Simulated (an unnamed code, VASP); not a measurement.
# AlN: VASP beside the unnamed code, part 2 of 2

Wanted: the spread between two codes on one cell, functional and k mesh. The structure shown comes from an earlier run, which isn't shown and may have moved the atoms alone.

VASP 6.6.1 and the unnamed code.

So far: The structure; the unnamed code: elastic constants, LDA.

## 3. VASP: elastic constants, LDA

Level of this step: LDA; plane waves and PAW (Al, N) (VASP).

The same cell, functional (in two slightly different forms) and mesh now go to VASP, with its own data sets.

Lines of VASP's logs that name or quote its potential files are left out.

File INCAR:

```
SYSTEM = AlN
PREC = Accurate
ENCUT = 600
EDIFF = 1E-08
NELM = 120
ISMEAR = 0
SIGMA = 0.01
LREAL = .FALSE.
ALGO = Normal
GGA = CA
NBANDS = 14
LORBIT = 11
LWAVE = .FALSE.
LCHARG = .FALSE.
ISIF = 3
IBRION = 6
NFREE = 2
POTIM = 0.015
NSW = 1
LASPH = .TRUE.
GGA_COMPAT = .FALSE.
EFERMI = MIDGAP
KPAR = 2
```

File POSCAR:

```
AlN
1.0
    3.0713717613      0.0000000000      0.0000000000
   -1.5356858807      2.6598859698      0.0000000000
    0.0000000000      0.0000000000      4.9122588384
Al N
2 2
Direct
    0.3333333333      0.6666666667      0.9989086014
    0.6666666667      0.3333333333      0.4989086014
    0.3333333333      0.6666666667      0.3810913986
    0.6666666667      0.3333333333      0.8810913986
```

File KPOINTS:

```
Automatic mesh
0
Gamma
9 9 4
0 0 0
```

Potentials, in the order of the species: Al and N (LDA family, release 64).

Command:

```sh
$ mpirun -np 2 vasp_std
```

Some long numbers in the logs are rounded to 6 decimals here.

The log of the run:

```text
[banner, memory and clock lines left out]
running    2 mpi-ranks, on    1 nodes
 distrk:  each k-point on    1 cores,    2 groups
 distr:  one band on    1 cores,    1 groups

 POSCAR found type information on POSCAR AlN
 POSCAR found :  2 types and       4 ions
 LDA part: xc-table for (Slater(with rela. corr.)+CA(PZ))
 , standard interpolation
 POSCAR, INCAR and KPOINTS ok, starting setup
 FFT: planning ... GRIDC
 FFT: planning ... GRID_SOFT
 FFT: planning ... GRID
 WAVECAR not read
 entering main loop
       N       E                     dE             d eps       ncg     rms          rms(c)
DAV:   1     0.482309734178E+02    0.48231E+02   -0.80934E+03  1008   0.115E+03
DAV:   2    -0.343183915500E+02   -0.82549E+02   -0.75203E+02  1404   0.208E+02
DAV:   3    -0.380357337285E+02   -0.37173E+01   -0.37017E+01  1350   0.451E+01
DAV:   4    -0.380571513842E+02   -0.21418E-01   -0.21416E-01  1122   0.417E+00
DAV:   5    -0.380573688878E+02   -0.21750E-03   -0.21749E-03  1350   0.411E-01    0.125E+01
DAV:   6    -0.329338730642E+02    0.51235E+01   -0.14121E+01  1170   0.278E+01    0.448E+00
DAV:   7    -0.328905140092E+02    0.43359E-01   -0.78403E-01  1194   0.567E+00    0.283E+00
DAV:   8    -0.328358280013E+02    0.54686E-01   -0.87819E-02  1152   0.263E+00    0.410E-01
DAV:   9    -0.328303994402E+02    0.54286E-02   -0.12887E-02  1314   0.815E-01    0.213E-01
DAV:  10    -0.328306022604E+02   -0.20282E-03   -0.11455E-03  1140   0.222E-01    0.108E-01
DAV:  11    -0.328305388899E+02    0.63370E-04   -0.14138E-04  1266   0.942E-02    0.211E-02
DAV:  12    -0.328305383070E+02    0.58289E-06   -0.26895E-06  1266   0.136E-02    0.596E-03
DAV:  13    -0.328305380420E+02    0.26500E-06   -0.12205E-06  1308   0.830E-03    0.599E-04
DAV:  14    -0.328305380465E+02   -0.44619E-08   -0.28152E-08  1182   0.138E-03
   1 F= -.32830538E+02 E0= -.32830538E+02  d E =0.000000E+00
[... from here on, the cycles between the ionic steps are left out ...]
   2 F= -.32833658E+02 E0= -.32833658E+02  d E =0.000000E+00
   3 F= -.32798870E+02 E0= -.32798870E+02  d E =0.000000E+00
  13 F= -.32826736E+02 E0= -.32826736E+02  d E =0.000000E+00
  14 F= -.32828579E+02 E0= -.32828579E+02  d E =0.000000E+00
  15 F= -.32828579E+02 E0= -.32828579E+02  d E =0.000000E+00
  16 F= -.32827871E+02 E0= -.32827871E+02  d E =0.000000E+00
  17 F= -.32828077E+02 E0= -.32828077E+02  d E =0.000000E+00
  18 F= -.32828569E+02 E0= -.32828569E+02  d E =0.000000E+00
  19 F= -.32828569E+02 E0= -.32828569E+02  d E =0.000000E+00
  20 F= -.32828228E+02 E0= -.32828228E+02  d E =0.000000E+00
 Finite differences progress:
  Degree of freedom:  10/ 10
  Displacement:        1/  2
  Total:              19/ 20
 bond charge predicted
       N       E                     dE             d eps       ncg     rms          rms(c)
DAV:   1    -0.328312008512E+02   -0.29724E-02   -0.32704E+00  1204   0.142E+01    0.324E-01
DAV:   2    -0.328289959133E+02    0.22049E-02   -0.22654E-02  1582   0.134E+00    0.145E-01
DAV:   3    -0.328280265380E+02    0.96938E-03   -0.23072E-03  1474   0.467E-01    0.388E-02
DAV:   4    -0.328280433397E+02   -0.16802E-04   -0.48676E-04  1468   0.163E-01    0.234E-02
DAV:   5    -0.328280383357E+02    0.50040E-05   -0.57969E-06  1612   0.237E-02    0.111E-02
DAV:   6    -0.328280374555E+02    0.88013E-06   -0.15406E-06  1404   0.107E-02    0.245E-03
DAV:   7    -0.328280374393E+02    0.16228E-07   -0.13725E-07  1498   0.364E-03    0.107E-03
DAV:   8    -0.328280374376E+02    0.16794E-08   -0.17504E-08  1196   0.138E-03
  21 F= -.32828037E+02 E0= -.32828037E+02  d E =0.000000E+00
 Finite differences progress:
  Degree of freedom:  10/ 10
  Displacement:        2/  2
  Total:              20/ 20
```

OUTCAR, selected parts (step 3):

```text
ion  position               nearest neighbor table
   1  0.333  0.667  0.999-   4 1.87   4 1.87   4 1.87   3 1.88   2 3.03   2 3.03   2 3.03   2 3.03
                             2 3.03   2 3.03
   2  0.667  0.333  0.499-   3 1.87   3 1.87   3 1.87   4 1.88   1 3.03   1 3.03   1 3.03   1 3.03
                             1 3.03   1 3.03
   3  0.333  0.667  0.381-   2 1.87   2 1.87   2 1.87   1 1.88
   4  0.667  0.333  0.881-   1 1.87   1 1.87   1 1.87   2 1.88

  LATTYP: Found a hexagonal cell.
 ALAT       =     3.0713717613
 C/A-ratio  =     1.5993696694

 Subroutine GETGRP returns: Found 12 space group operations
 (whereof  6 operations were pure point group operations)

The static configuration has the point symmetry C_3v.
 The point group associated with its full space group is C_6v.

 Found     36 irreducible k-points:

   k-points           NKPTS =     36   k-points in BZ     NKDIM =     36   number of bands    NBANDS=     14

   dimension x,y,z NGX =    28 NGY =   28 NGZ =   40
   dimension x,y,z NGXF=    56 NGYF=   56 NGZF=   80

   ENCUT  =  600.0 eV  44.10 Ry    6.64 a.u.   6.13  6.13  9.81*2*pi/ulx,y,z

   NELECT =      16.0000    total number of electrons

 k-points in reciprocal lattice and weights: Automatic mesh
   0.00000000  0.00000000  0.00000000       0.003
   0.11111111  0.00000000  0.00000000       0.019
   0.22222222 -0.00000000  0.00000000       0.019
   0.33333333 -0.00000000  0.00000000       0.019
   0.44444444 -0.00000000  0.00000000       0.019
   0.11111111  0.11111111  0.00000000       0.019
   0.22222222  0.11111111  0.00000000       0.037
   0.33333333  0.11111111  0.00000000       0.037
   0.44444444  0.11111111  0.00000000       0.019
[...]
0.33333333  0.22222222  0.50000000       0.037
   0.33333333  0.33333333  0.50000000       0.006

 average (electrostatic) potential at core
       1 -69.3814       2 -69.4294       3 -59.4587       4 -59.4644

 E-fermi :   8.5689

 k-point     1 :       0.0000    0.0000    0.0000
  band No.  band energies     occupation
    ...
      4       5.3967      2.00000
      5       5.3967      2.00000
      6       6.0642      2.00000
      7       6.0642      2.00000
      8       6.2692      2.00000
      9      10.8685      0.00000
     10      13.1617      0.00000
     11      17.0726      0.00000
     12      17.5089      0.00000
     13      17.5089      0.00000
    ...

 k-point     2 :       0.1111    0.0000    0.0000
  band No.  band energies     occupation
    ...
      4       4.6702      2.00000
      5       5.1887      2.00000
      6       5.3949      2.00000
      7       6.0393      2.00000
      8       6.1975      2.00000
      9      11.5267      0.00000
     10      13.7637      0.00000
     11      16.3449      0.00000
     12      16.5838      0.00000
     13      17.9750      0.00000
    ...

 k-point     3 :       0.2222   -0.0000    0.0000
  band No.  band energies     occupation
    ...
      4       3.1194      2.00000
      5       4.1173      2.00000
      6       4.7649      2.00000
      7       5.9092      2.00000
      8       5.9269      2.00000
      9      12.5557      0.00000
     10      14.1877      0.00000
     11      14.6933      0.00000
     12      16.3034      0.00000
     13      18.1834      0.00000
    ...

[...]
...
      4       3.8125      2.00000
      5       4.0604      2.00000
      6       5.1404      2.00000
      7       5.7962      2.00000
      8       6.0274      2.00000
      9      12.3981      0.00000
     10      14.5666      0.00000
     11      15.3204      0.00000
     12      15.5307      0.00000
     13      18.1566      0.00000
    ...

  Total        1.0293966      1.0293966      1.3102830     -0.0000000      0.0000000      0.0000000
  in kB       41.0976176     41.0976176     52.3117258     -0.0000000      0.0000000      0.0000000
  external PRESSURE =      44.8356536 kB  Pullay stress =       0.0000000 kB

  energy-cutoff  :      600.00
  volume of cell :       40.13
      direct lattice vectors                 reciprocal lattice vectors
     3.071371761  0.000000000  0.000000000     0.325587418  0.187977983  0.000000000
    -1.535685881  2.659885970  0.000000000     0.000000000  0.375955966  0.000000000
     0.000000000  0.000000000  4.912258838     0.000000000  0.000000000  0.203572335

 POSITION                                       TOTAL-FORCE (eV/Angst)
 -----------------------------------------------------------------------------------
     -0.00000      1.77326      4.90690        -0.000000     -0.000000     -0.121902
      1.53569      0.88663      2.45077        -0.000000     -0.000000     -0.103403
     -0.00000      1.77326      1.85702         0.000000     -0.000000      0.332910
      1.53569      0.88663      4.32815         0.000000      0.000000     -0.107606
 -----------------------------------------------------------------------------------
    total drift:                               -0.000000      0.000000      0.000111

  FREE ENERGIE OF THE ION-ELECTRON SYSTEM (eV)
  ---------------------------------------------------
  free  energy   TOTEN  =       -32.8280374376 eV

  energy  without entropy=      -32.8280374376  energy(sigma->0) =      -32.82803744

  SYMMETRIZED ELASTIC MODULI (kBar)
 Direction    XX          YY          ZZ          XY          YZ          ZX
 --------------------------------------------------------------------------------
 XX        5019.0899   1161.3917    709.1328     -0.0000     -0.0000      0.0000
 YY        1161.3917   5019.0899    709.1328     -0.0000      0.0000     -0.0000
 ZZ         709.1328    709.1328   4992.3704     -0.0000      0.0000      0.0000
 XY          -0.0000     -0.0000     -0.0000   1928.8491     -0.0000      0.0000
 YZ          -0.0000      0.0000      0.0000      0.0000   1349.2484     -0.0000
 ZX           0.0000      0.0000      0.0000      0.0000     -0.0000   1349.2484
 --------------------------------------------------------------------------------

 Eigenvectors and eigenvalues of the dynamical matrix
 ----------------------------------------------------

   1 f  =   22.434305 THz   140.958896 2PiTHz  748.327867 cm-1    92.780789 meV
             X         Y         Z           dx          dy          dz
     -0.000000  1.773257  4.906898     0.000000   -0.000000    0.032127
      1.535686  0.886629  2.450768     0.000000   -0.000000   -0.032127
     -0.000000  1.773257  1.872020    -0.000000    0.000000   -0.706377
      1.535686  0.886629  4.328149    -0.000000    0.000000    0.706377

   2 f  =   21.058378 THz   132.313689 2PiTHz  702.431871 cm-1    87.090413 meV
             X         Y         Z           dx          dy          dz
     -0.000000  1.773257  4.906898    -0.161956    0.380230   -0.000000
      1.535686  0.886629  2.450768    -0.161956    0.380230   -0.000000
     -0.000000  1.773257  1.872020     0.224840   -0.527866   -0.000000
      1.535686  0.886629  4.328149     0.224840   -0.527866    0.000000

   3 f  =   21.058378 THz   132.313689 2PiTHz  702.431871 cm-1    87.090413 meV
             X         Y         Z           dx          dy          dz
     -0.000000  1.773257  4.906898     0.380230    0.161956    0.000000
      1.535686  0.886629  2.450768     0.380230    0.161956   -0.000000
     -0.000000  1.773257  1.872020    -0.527866   -0.224840   -0.000000
      1.535686  0.886629  4.328149    -0.527866   -0.224840   -0.000000

   4 f  =   20.796073 THz   130.665580 2PiTHz  693.682326 cm-1    86.005608 meV
             X         Y         Z           dx          dy          dz
     -0.000000  1.773257  4.906898     0.150818   -0.354082    0.000000
      1.535686  0.886629  2.450768    -0.150818    0.354082    0.000000
     -0.000000  1.773257  1.872020     0.232457   -0.545751   -0.000000
      1.535686  0.886629  4.328149    -0.232457    0.545751   -0.000000

   5 f  =   20.796073 THz   130.665580 2PiTHz  693.682326 cm-1    86.005608 meV
             X         Y         Z           dx          dy          dz
     -0.000000  1.773257  4.906898    -0.354082   -0.150818   -0.000000
      1.535686  0.886629  2.450768     0.354082    0.150818   -0.000000
     -0.000000  1.773257  1.872020    -0.545751   -0.232457    0.000000
      1.535686  0.886629  4.328149     0.545751    0.232457    0.000000

   6 f  =   19.255921 THz   120.988521 2PiTHz  642.308394 cm-1    79.636055 meV
             X         Y         Z           dx          dy          dz
     -0.000000  1.773257  4.906898    -0.000000    0.000000    0.413305
      1.535686  0.886629  2.450768     0.000000   -0.000000    0.413305
     -0.000000  1.773257  1.872020    -0.000000    0.000000   -0.573741
      1.535686  0.886629  4.328149     0.000000   -0.000000   -0.573741

   7 f  =   16.912912 THz   106.266962 2PiTHz  564.154029 cm-1    69.946154 meV
             X         Y         Z           dx          dy          dz
     -0.000000  1.773257  4.906898    -0.000000    0.000000   -0.706377
      1.535686  0.886629  2.450768     0.000000   -0.000000    0.706377
     -0.000000  1.773257  1.872020    -0.000000    0.000000   -0.032127
      1.535686  0.886629  4.328149    -0.000000   -0.000000    0.032127

   8 f  =    7.162100 THz    45.000800 2PiTHz  238.901933 cm-1    29.620051 meV
             X         Y         Z           dx          dy          dz
     -0.000000  1.773257  4.906898     0.232447   -0.545755   -0.000000
      1.535686  0.886629  2.450768    -0.232447    0.545755   -0.000000
     -0.000000  1.773257  1.872020    -0.150811    0.354085   -0.000000
      1.535686  0.886629  4.328149     0.150811   -0.354085   -0.000000

   9 f  =    7.162100 THz    45.000800 2PiTHz  238.901933 cm-1    29.620051 meV
             X         Y         Z           dx          dy          dz
     -0.000000  1.773257  4.906898    -0.545755   -0.232447    0.000000
      1.535686  0.886629  2.450768     0.545755    0.232447    0.000000
     -0.000000  1.773257  1.872020     0.354085    0.150811    0.000000
      1.535686  0.886629  4.328149    -0.354085   -0.150811    0.000000

  10 f/i=    0.000093 THz     0.000582 2PiTHz    0.003088 cm-1     0.000383 meV
             X         Y         Z           dx          dy          dz
     -0.000000  1.773257  4.906898     0.000000   -0.000000   -0.573741
      1.535686  0.886629  2.450768     0.000000   -0.000000   -0.573741
     -0.000000  1.773257  1.872020     0.000000   -0.000000   -0.413305
      1.535686  0.886629  4.328149     0.000000   -0.000000   -0.413305

  11 f/i=    0.000639 THz     0.004014 2PiTHz    0.021312 cm-1     0.002642 meV
             X         Y         Z           dx          dy          dz
     -0.000000  1.773257  4.906898    -0.287761    0.496376   -0.000000
      1.535686  0.886629  2.450768    -0.287761    0.496376   -0.000000
     -0.000000  1.773257  1.872020    -0.207279    0.357547   -0.000000
      1.535686  0.886629  4.328149    -0.207279    0.357547   -0.000000

  12 f/i=    0.000639 THz     0.004014 2PiTHz    0.021312 cm-1     0.002642 meV
             X         Y         Z           dx          dy          dz
     -0.000000  1.773257  4.906898     0.496376    0.287761    0.000000
      1.535686  0.886629  2.450768     0.496376    0.287761    0.000000
     -0.000000  1.773257  1.872020     0.357547    0.207279    0.000000
      1.535686  0.886629  4.328149     0.357547    0.207279    0.000000

 ELASTIC MODULI CONTR FROM IONIC RELAXATION (kBar)
 Direction    XX          YY          ZZ          XY          YZ          ZX
 --------------------------------------------------------------------------------
 XX        -914.1182    424.6475    541.2152      0.0000     -0.0000      0.0000
 YY         424.6475   -914.1182    541.2152      0.0000      0.0000     -0.0000
 ZZ         541.2152    541.2152  -1196.8597     -0.0000      0.0000      0.0000
 XY           0.0000      0.0000     -0.0000   -669.3828      0.0000      0.0000
 YZ           0.0000     -0.0000      0.0000      0.0000   -188.1353      0.0000
 ZX           0.0000     -0.0000      0.0000      0.0000      0.0000   -188.1353
 --------------------------------------------------------------------------------

 TOTAL ELASTIC MODULI (kBar)
 Direction    XX          YY          ZZ          XY          YZ          ZX
 --------------------------------------------------------------------------------
 XX        4104.9717   1586.0392   1250.3480     -0.0000     -0.0000      0.0000
 YY        1586.0392   4104.9717   1250.3480     -0.0000      0.0000     -0.0000
 ZZ        1250.3480   1250.3480   3795.5107     -0.0000      0.0000      0.0000
 XY          -0.0000     -0.0000     -0.0000   1259.4663      0.0000      0.0000
 YZ           0.0000     -0.0000      0.0000      0.0000   1161.1131     -0.0000
 ZX           0.0000     -0.0000      0.0000      0.0000     -0.0000   1161.1131
 --------------------------------------------------------------------------------

 total charge
# of ion       s       p       d       tot
------------------------------------------
    1        0.381   0.473   0.000   0.854
    2        0.381   0.473   0.000   0.854
    3        1.210   2.640   0.000   3.850
    4        1.210   2.640   0.000   3.850
--------------------------------------------------
tot          3.183   6.226   0.000   9.408

[... 1 further part left out ...]
```

CONTCAR:

```
AlN
   1.00000000000000
     3.0713717613000000    0.0000000000000000    0.0000000000000000
    -1.5356858807000000    2.6598859697999999    0.0000000000000000
     0.0000000000000000    0.0000000000000000    4.9122588383999997
  Al              N
     2     2
Direct
     0.3333333332999970    0.6666666667000030    0.9989086013999966
     0.6666666667000030    0.3333333332999970    0.4989086013999966
     0.3333333332999971    0.6666666667000030    0.3780378135806708
     0.6666666667000030    0.3333333332999970    0.8810913985999989
```

The last energy, forces, stress and levels in OUTCAR belong to the last displaced cell, not to the cell of POSCAR.

Levels, forces or a CONTCAR printed for this step are those of its last displaced cell, not of the structure at rest.

## 4. Side by side

Known differences besides the potentials themselves: the two LDA forms differ slightly; fixed occupations in the unnamed code, narrow Gaussian smearing in VASP; the cutoff is 1387.78 eV in the unnamed code and 600 eV in VASP; VASP's log shows a relativistic correction to its local exchange, the unnamed code's none; VASP takes each elastic constant from one size of strain, the unnamed code from those that its log lists. Total energies have different zeros and are not compared.

Compared:

```csv
quantity,unnamed code,VASP,difference
C11 (GPa),409.6,410.5,-0.21 %
C22 (GPa),409.6,410.5,-0.21 %
C33 (GPa),381.3,379.6,+0.45 %
C12 (GPa),151.6,158.6,-4.39 %
C13 (GPa),119.1,125.0,-4.71 %
C23 (GPa),119.1,125.0,-4.71 %
C44 (GPa),118.6,116.1,+2.18 %
C55 (GPa),118.6,116.1,+2.18 %
C66 (GPa),129.0,126.0,+2.43 %
```

## 5. Results

```yaml
difference_in_c13_elastic_constants_lda: -4.7 %
```

**Reading.** The difference in C13 is -4.7 % (elastic constants, LDA), within the 5 % picked in this series as the mark of a large difference. Such differences can come from data sets, numerical settings and the points named under the comparisons, not from the functional's error against experiment.

## Going back: elastic constants of a cell under stress

The cell of VASP's elastic run in step 3 isn't at equilibrium: it stands at a pressure of 4.4 GPa. IBRION = 6 differentiates the stress times the volume, which gives the slope of stress against strain only at zero stress. Otherwise the constants that change the volume, C11 to C33, come out too low in a compressed cell and too high in a stretched one, each by about the size of the stress along its axis, and VASP doesn't warn of it.

The slopes can be measured directly. The cell is stretched and compressed by 1 % along x, y and z, the atoms are relaxed in each of the six cells, and the stresses are differenced. Six more cells at 0.5 % test the step. Changes to INCAR:

```diff
-ISIF = 3
+ISIF = 2
-IBRION = 6
+IBRION = 2
-NFREE = 2
-POTIM = 0.015
-NSW = 1
+NSW = 40
+EDIFFG = -0.002
```

The first run was on 2 MPI ranks of Intel Xeon Platinum 8375C at 2.90GHz (Ice Lake), shared host. The new runs used another build of VASP 6.6.1, on 2 MPI ranks of AMD EPYC (Zen 5) in a virtual machine, shared host. In GPa, with Cij and Cji averaged:

| constant | first run | from ±1 % | from ±0.5 % | unnamed code |
| --- | --- | --- | --- | --- |
| C11 | 410.5 | 416.1 | 417.7 | 409.6 |
| C12 | 158.6 | 163.6 | 163.7 | 151.6 |
| C13 | 125.0 | 130.2 | 129.3 | 119.1 |
| C33 | 379.6 | 383.9 | 384.1 | 381.3 |
| mean of the nine (Voigt bulk modulus) | 224.2 | 229.4 | 229.4 | 220.0 |

Halving the strain moves no constant by more than 1.6 GPa. On average the direct constants lie 5.2 GPa above the first ones, where the pressure alone would put them 4.4 GPa above. The unnamed code's mean less VASP's goes from -4.2 to -9.4 GPa. The shear constants weren't repeated. Relaxing the cell to zero stress before an elastic run avoids the question.

[Lines on the potential files, build, host, timing and source positions are cut from VASP's logs without a mark.]

[Logs are printed without paths, hosts, clocks, repeated set-up lines and the standing remarks that a program may print on its own settings, such as how far it seeks lower states.]

[Hosts, paths, dates, database ids (printed as entryN), source tags and the programs' standing remarks are cut or masked in the printed files.]

[VASP runs that did not converge can be left out without a line of their own.]
